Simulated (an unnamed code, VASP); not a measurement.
# InP: VASP beside the unnamed code, part 2 of 2

Wanted: the spread between two codes on one cell, functional and k mesh. The structure shown comes from an earlier run, which isn't shown and may have moved the atoms alone.

VASP 6.6.1 and the unnamed code.

So far: Set-up; the unnamed code: elastic constants, LDA.

## Step 3: VASP: elastic constants, LDA

Level of this step: LDA; plane waves and PAW (In_d, P) (VASP).

The same cell, functional (in two slightly different forms) and mesh now go to VASP, with its own data sets.

Lines of VASP's logs that name or quote its potential files are left out.

File INCAR:

```
SYSTEM = InP
PREC = Accurate
ENCUT = 500
EDIFF = 1E-08
NELM = 120
ISMEAR = 0
SIGMA = 0.01
LREAL = .FALSE.
ALGO = Normal
GGA = CA
NBANDS = 15
LORBIT = 11
LWAVE = .FALSE.
LCHARG = .FALSE.
ISIF = 3
IBRION = 6
NFREE = 2
POTIM = 0.015
NSW = 1
LASPH = .TRUE.
GGA_COMPAT = .FALSE.
EFERMI = MIDGAP
```

File POSCAR:

```
InP
1.0
   -2.8637353551      0.0000000000      2.8637353551
    0.0000000000      2.8637353551      2.8637353551
   -2.8637353551      2.8637353551      0.0000000000
In P
1 1
Direct
    0.0000000000      0.0000000000      0.0000000000
    0.2500000000      0.2500000000      0.2500000000
```

File KPOINTS:

```
Automatic mesh
0
Gamma
8 8 8
0 0 0
```

Potentials, in the order of the species: In_d and P (LDA family, release 64).

On the command line:

```
mpirun -np 1 vasp_std
```

Output:

```text
[banner, memory and clock lines left out]
running    1 mpi-ranks, on    1 nodes
 distrk:  each k-point on    1 cores,    1 groups
 distr:  one band on    1 cores,    1 groups

 POSCAR found type information on POSCAR InP
 POSCAR found :  2 types and       2 ions
 LDA part: xc-table for (Slater(with rela. corr.)+CA(PZ))
 , standard interpolation
 POSCAR, INCAR and KPOINTS ok, starting setup
 FFT: planning ... GRIDC
 FFT: planning ... GRID_SOFT
 FFT: planning ... GRID
 WAVECAR not read
 entering main loop
       N       E                     dE             d eps       ncg     rms          rms(c)
DAV:   1     0.111813503710E+03    0.11181E+03   -0.83268E+03   892   0.133E+03
DAV:   2    -0.249249196233E+01   -0.11431E+03   -0.10958E+03   940   0.315E+02
DAV:   3    -0.990855558375E+01   -0.74161E+01   -0.73780E+01  1143   0.804E+01
DAV:   4    -0.101053445193E+02   -0.19679E+00   -0.19671E+00  1085   0.139E+01
DAV:   5    -0.101151117557E+02   -0.97672E-02   -0.97670E-02  1294   0.275E+00    0.652E+00
DAV:   6    -0.969528352156E+01    0.41983E+00   -0.62442E-01  1383   0.145E+01    0.388E+00
DAV:   7    -0.964571331002E+01    0.49570E-01   -0.17820E-01  1250   0.378E+00    0.124E+00
DAV:   8    -0.964046026634E+01    0.52530E-02   -0.16782E-02  1187   0.163E+00    0.485E-01
DAV:   9    -0.964017402015E+01    0.28625E-03   -0.11953E-03  1180   0.412E-01    0.215E-01
DAV:  10    -0.964020164952E+01   -0.27629E-04   -0.18418E-04  1352   0.201E-01    0.122E-01
DAV:  11    -0.964020329052E+01   -0.16410E-05   -0.48671E-05  1333   0.117E-01    0.881E-02
DAV:  12    -0.964020039073E+01    0.28998E-05   -0.68741E-06  1052   0.182E-02    0.145E-02
DAV:  13    -0.964020038728E+01    0.34477E-08   -0.69550E-07  1108   0.474E-03    0.112E-02
DAV:  14    -0.964020036334E+01    0.23941E-07   -0.37162E-08  1145   0.340E-03    0.352E-03
DAV:  15    -0.964020035060E+01    0.12736E-07   -0.37700E-08  1066   0.193E-03    0.559E-04
DAV:  16    -0.964020035088E+01   -0.28081E-09   -0.21504E-09   645   0.317E-04
   1 F= -.96402004E+01 E0= -.96402004E+01  d E =0.000000E+00
[... from here on, the cycles between the ionic steps are left out ...]
   2 F= -.96547508E+01 E0= -.96547508E+01  d E =0.000000E+00
   3 F= -.96179082E+01 E0= -.96179082E+01  d E =0.000000E+00
   9 F= -.96373471E+01 E0= -.96373471E+01  d E =0.000000E+00
  10 F= -.96373471E+01 E0= -.96373471E+01  d E =0.000000E+00
  11 F= -.96373472E+01 E0= -.96373472E+01  d E =0.000000E+00
  12 F= -.96373472E+01 E0= -.96373472E+01  d E =0.000000E+00
  13 F= -.96373471E+01 E0= -.96373471E+01  d E =0.000000E+00
  14 F= -.96391421E+01 E0= -.96391421E+01  d E =0.000000E+00
  15 F= -.96391422E+01 E0= -.96391422E+01  d E =0.000000E+00
  16 F= -.96391422E+01 E0= -.96391422E+01  d E =0.000000E+00
 Finite differences progress:
  Degree of freedom:   8/  8
  Displacement:        1/  2
  Total:              15/ 16
 bond charge predicted
       N       E                     dE             d eps       ncg     rms          rms(c)
DAV:   1    -0.963728235663E+01    0.18599E-02   -0.27580E-01  2857   0.234E+00    0.265E-01
DAV:   2    -0.963926590473E+01   -0.19835E-02   -0.23046E-02  3817   0.104E+00    0.781E-02
DAV:   3    -0.963915820885E+01    0.10770E-03   -0.44798E-04  3249   0.183E-01    0.346E-02
DAV:   4    -0.963914258585E+01    0.15623E-04   -0.92731E-05  3775   0.839E-02    0.110E-02
DAV:   5    -0.963914229245E+01    0.29340E-06   -0.17180E-05  3368   0.303E-02    0.897E-03
DAV:   6    -0.963914234378E+01   -0.51329E-07   -0.13220E-06  3642   0.107E-02    0.429E-03
DAV:   7    -0.963914223711E+01    0.10667E-06   -0.27326E-07  3644   0.493E-03    0.146E-03
DAV:   8    -0.963914223787E+01   -0.76579E-09   -0.84544E-08  3691   0.183E-03
  17 F= -.96391422E+01 E0= -.96391422E+01  d E =0.000000E+00
 Finite differences progress:
  Degree of freedom:   8/  8
  Displacement:        2/  2
  Total:              16/ 16
```

Hardware: 1 MPI rank of Intel Xeon Platinum 8488C (Sapphire Rapids), shared host.

OUTCAR, selected parts (step 3):

```text
ion  position               nearest neighbor table
   1  0.000  0.000  0.000-   2 2.48   2 2.48   2 2.48   2 2.48
   2  0.250  0.250  0.250-   1 2.48   1 2.48   1 2.48   1 2.48

  LATTYP: Found a face centered cubic cell.
 ALAT       =     5.7274707102

 Subroutine GETGRP returns: Found 24 space group operations
 (whereof 24 operations were pure point group operations)

The static configuration has the point symmetry T_d .

 Found     29 irreducible k-points:

   k-points           NKPTS =     29   k-points in BZ     NKDIM =     29   number of bands    NBANDS=     15

   dimension x,y,z NGX =    30 NGY =   30 NGZ =   30
   dimension x,y,z NGXF=    60 NGYF=   60 NGZF=   60

   ENCUT  =  500.0 eV  36.75 Ry    6.06 a.u.   7.38  7.38  7.38*2*pi/ulx,y,z

   NELECT =      18.0000    total number of electrons

 k-points in reciprocal lattice and weights: Automatic mesh
   0.00000000  0.00000000  0.00000000       0.002
   0.12500000  0.00000000  0.00000000       0.016
   0.25000000  0.00000000  0.00000000       0.016
   0.37500000  0.00000000  0.00000000       0.016
   0.50000000  0.00000000  0.00000000       0.008
   0.12500000  0.12500000  0.00000000       0.012
   0.25000000  0.12500000  0.00000000       0.047
   0.37500000  0.12500000  0.00000000       0.047
   0.50000000  0.12500000  0.00000000       0.047
[...]
-0.37500000  0.50000000  0.12500000       0.023
  -0.25000000  0.50000000  0.25000000       0.012

 average (electrostatic) potential at core
       1 -94.5444       2 -83.2804

 E-fermi :   6.2614

 k-point     1 :       0.0000    0.0000    0.0000
  band No.  band energies     occupation
    ...
      5      -8.3573      2.00000
      6      -6.2396      2.00000
      7       5.7770      2.00000
      8       5.8063      2.00000
      9       5.8337      2.00000
     10       6.6890      0.00000
     11       9.7402      0.00000
     12       9.7570      0.00000
     13       9.7756      0.00000
     14      14.4236      0.00000
    ...

 k-point     2 :       0.1250    0.0000    0.0000
  band No.  band energies     occupation
    ...
      5      -8.3574      2.00000
      6      -6.0385      2.00000
      7       4.1916      2.00000
      8       5.5772      2.00000
      9       5.6170      2.00000
     10       7.5757      0.00000
     11       9.9747      0.00000
     12      10.0474      0.00000
     13      10.0825      0.00000
     14      14.6304      0.00000
    ...

 k-point     3 :       0.2500    0.0000    0.0000
  band No.  band energies     occupation
    ...
      5      -8.3542      2.00000
      6      -5.4744      2.00000
      7       2.1304      2.00000
      8       5.1494      2.00000
      9       5.1951      2.00000
     10       7.6336      0.00000
     11      10.4955      0.00000
     12      10.5539      0.00000
     13      11.1673      0.00000
     14      14.3761      0.00000
    ...

  Total        1.2253028      1.2286510      1.2286510      0.0000000     -0.1591910      0.0000000
  in kB       41.7951004     41.9093056     41.9093056      0.0000000     -5.4300093      0.0000000
  external PRESSURE =      41.8712372 kB  Pullay stress =       0.0000000 kB

  energy-cutoff  :      500.00
  volume of cell :       46.97
      direct lattice vectors                 reciprocal lattice vectors
    -2.863735355  0.000000000  2.863735355    -0.174597139 -0.174597139  0.174597139
     0.000000000  2.863735355  2.863735355     0.174597139  0.174597139  0.174597139
    -2.863735355  2.863735355  0.000000000    -0.174597139  0.174597139 -0.174597139

 POSITION                                       TOTAL-FORCE (eV/Angst)
 -----------------------------------------------------------------------------------
      0.00000      0.00000      0.00000        -0.141106      0.000000      0.000000
     -1.44687      1.43187      1.43187         0.141106      0.000000      0.000000
 -----------------------------------------------------------------------------------
    total drift:                               -0.000095     -0.000000     -0.000000

  FREE ENERGIE OF THE ION-ELECTRON SYSTEM (eV)
  ---------------------------------------------------
  free  energy   TOTEN  =        -9.6391422379 eV

  energy  without entropy=       -9.6391422379  energy(sigma->0) =       -9.63914224

  SYMMETRIZED ELASTIC MODULI (kBar)
 Direction    XX          YY          ZZ          XY          YZ          ZX
 --------------------------------------------------------------------------------
 XX        1131.5606    718.1365    718.1365      0.0000      0.0000      0.0000
 YY         718.1365   1131.5606    718.1365     -0.0000      0.0000      0.0000
 ZZ         718.1365    718.1365   1131.5606     -0.0000      0.0000      0.0000
 XY           0.0000     -0.0000     -0.0000    866.6944     -0.0000     -0.0000
 YZ           0.0000      0.0000      0.0000     -0.0000    866.6944      0.0000
 ZX           0.0000      0.0000      0.0000     -0.0000      0.0000    866.6944
 --------------------------------------------------------------------------------

 Eigenvectors and eigenvalues of the dynamical matrix
 ----------------------------------------------------

   1 f  =    9.708526 THz    61.000466 2PiTHz  323.841560 cm-1    40.151218 meV
             X         Y         Z           dx          dy          dz
      0.000000  0.000000  0.000000    -0.460946    0.000000    0.000000
     -1.431868  1.431868  1.431868     0.887428    0.000000    0.000000

   2 f  =    9.708526 THz    61.000466 2PiTHz  323.841560 cm-1    40.151218 meV
             X         Y         Z           dx          dy          dz
      0.000000  0.000000  0.000000     0.000000   -0.460946    0.000000
     -1.431868  1.431868  1.431868     0.000000    0.887428    0.000000

   3 f  =    9.708526 THz    61.000466 2PiTHz  323.841560 cm-1    40.151218 meV
             X         Y         Z           dx          dy          dz
      0.000000  0.000000  0.000000     0.000000    0.000000   -0.460946
     -1.431868  1.431868  1.431868     0.000000    0.000000    0.887428

   4 f/i=    0.000247 THz     0.001552 2PiTHz    0.008241 cm-1     0.001022 meV
             X         Y         Z           dx          dy          dz
      0.000000  0.000000  0.000000    -0.887428    0.000000    0.000000
     -1.431868  1.431868  1.431868    -0.460946    0.000000    0.000000

   5 f/i=    0.000247 THz     0.001552 2PiTHz    0.008241 cm-1     0.001022 meV
             X         Y         Z           dx          dy          dz
      0.000000  0.000000  0.000000     0.000000    0.887428    0.000000
     -1.431868  1.431868  1.431868     0.000000    0.460946    0.000000

   6 f/i=    0.000247 THz     0.001552 2PiTHz    0.008241 cm-1     0.001022 meV
             X         Y         Z           dx          dy          dz
      0.000000  0.000000  0.000000     0.000000    0.000000    0.887428
     -1.431868  1.431868  1.431868     0.000000    0.000000    0.460946

 ELASTIC MODULI CONTR FROM IONIC RELAXATION (kBar)
 Direction    XX          YY          ZZ          XY          YZ          ZX
 --------------------------------------------------------------------------------
 XX          -0.0000     -0.0000     -0.0000      0.0000      0.0000      0.0000
 YY          -0.0000     -0.0000      0.0000      0.0000      0.0000     -0.0000
 ZZ          -0.0000      0.0000     -0.0000     -0.0000      0.0000      0.0000
 XY           0.0000      0.0000     -0.0000   -408.7231     -0.0000      0.0000
 YZ           0.0000      0.0000      0.0000     -0.0000   -408.7231      0.0000
 ZX           0.0000     -0.0000      0.0000      0.0000      0.0000   -408.7231
 --------------------------------------------------------------------------------

 TOTAL ELASTIC MODULI (kBar)
 Direction    XX          YY          ZZ          XY          YZ          ZX
 --------------------------------------------------------------------------------
 XX        1131.5606    718.1365    718.1365      0.0000      0.0000      0.0000
 YY         718.1365   1131.5606    718.1365      0.0000      0.0000     -0.0000
 ZZ         718.1365    718.1365   1131.5606     -0.0000      0.0000      0.0000
 XY           0.0000      0.0000     -0.0000    457.9713     -0.0000      0.0000
 YZ           0.0000      0.0000      0.0000     -0.0000    457.9713      0.0000
 ZX           0.0000     -0.0000      0.0000      0.0000      0.0000    457.9713
 --------------------------------------------------------------------------------

 total charge
# of ion       s       p       d       tot
------------------------------------------
    1        0.851   0.860   9.907  11.619
    2        1.030   1.527   0.000   2.557
--------------------------------------------------
tot          1.881   2.388   9.907  14.176

[... 3 further parts left out ...]
```

CONTCAR:

```
InP
   1.00000000000000
    -2.8637353551000002    0.0000000000000000    2.8637353551000002
     0.0000000000000000    2.8637353551000002    2.8637353551000002
    -2.8637353551000002    2.8637353551000002    0.0000000000000000
  In              P
     1     1
Direct
     0.0000000000000000    0.0000000000000000    0.0000000000000000
     0.2526189570857668    0.2473810429142332    0.2526189570857668
```

Levels, forces or a CONTCAR printed for this step are those of its last displaced cell, not of the structure at rest.

## Step 4: Side by side

Known differences besides the potentials themselves: the two LDA forms differ slightly; fixed occupations in the unnamed code, narrow Gaussian smearing in VASP; the cutoff is 952.399 eV in the unnamed code and 500 eV in VASP; VASP's log shows a relativistic correction to its local exchange, the unnamed code's none; VASP takes each elastic constant from one size of strain, the unnamed code from those that its log lists. Total energies have different zeros and are not compared.

Compared:

```
 quantity  unnamed  VASP  difference
C11 (GPa)   117.1  113.2     +3.52 %
C22 (GPa)   117.1  113.2     +3.52 %
C33 (GPa)   117.1  113.2     +3.52 %
C12 (GPa)    74.9   71.8     +4.27 %
C13 (GPa)    74.9   71.8     +4.27 %
C23 (GPa)    74.9   71.8     +4.27 %
C44 (GPa)    46.0   45.8     +0.39 %
C55 (GPa)    46.0   45.8     +0.39 %
C66 (GPa)    46.0   45.8     +0.39 %
```

## Step 5: What came out

| Quantity | Value |
| --- | --- |
| difference in C12 (elastic constants, LDA) | 4.3 % |

**Reading.** The difference in C12 is 4.3 % (elastic constants, LDA), within the 5 % picked in this series as the mark of a large difference. Such differences can come from data sets, numerical settings and the points named under the comparisons, not from the functional's error against experiment.

## Going back: elastic constants of a cell under stress

The cell of VASP's elastic run in step 3 isn't at equilibrium: it stands at a pressure of 4.2 GPa. IBRION = 6 differentiates the stress times the volume, which gives the slope of stress against strain only at zero stress. Otherwise the constants that change the volume, C11 to C33, come out too low in a compressed cell and too high in a stretched one, each by about the size of the stress along its axis, and VASP doesn't warn of it.

The slopes can be measured directly. The cell is stretched and compressed by 1 % along x, y and z, the atoms are relaxed in each of the six cells, and the stresses are differenced. Six more cells at 0.5 % test the step. Changes to INCAR:

```diff
-ISIF = 3
+ISIF = 2
-IBRION = 6
+IBRION = 2
-NFREE = 2
-POTIM = 0.015
-NSW = 1
+NSW = 40
+KPAR = 2
+EDIFFG = -0.002
```

KPAR shares the k points among the ranks. The first run was on 1 MPI rank of Intel Xeon Platinum 8488C (Sapphire Rapids), shared host. The new runs used another build of VASP 6.6.1, on 2 MPI ranks of AMD EPYC (Zen 3) in a virtual machine, shared host. In GPa, with Cij and Cji averaged:

| constant | first run | from ±1 % | from ±0.5 % | unnamed code |
| --- | --- | --- | --- | --- |
| C11 | 113.2 | 117.6 | 117.6 | 117.1 |
| C12 | 71.8 | 76.1 | 76.0 | 74.9 |
| mean of the nine (Voigt bulk modulus) | 85.6 | 89.9 | 89.9 | 89.0 |

Halving the strain moves no constant by more than 0.1 GPa. On average the direct constants lie 4.3 GPa above the first ones, close to the 4.2 GPa expected from the pressure. The unnamed code's mean less VASP's goes from +3.4 to -0.9 GPa. The shear constants weren't repeated. Relaxing the cell to zero stress before an elastic run avoids the question.

[Lines on the potential files, build, host, timing and source positions are cut from VASP's logs without a mark.]

[Logs are printed without paths, hosts, clocks, repeated set-up lines and the standing remarks that a program may print on its own settings, such as how far it seeks lower states.]

[Hosts, paths, dates, database ids (printed as entryN), source tags and the programs' standing remarks are cut or masked in the printed files.]

[VASP runs that did not converge can be left out without a line of their own.]
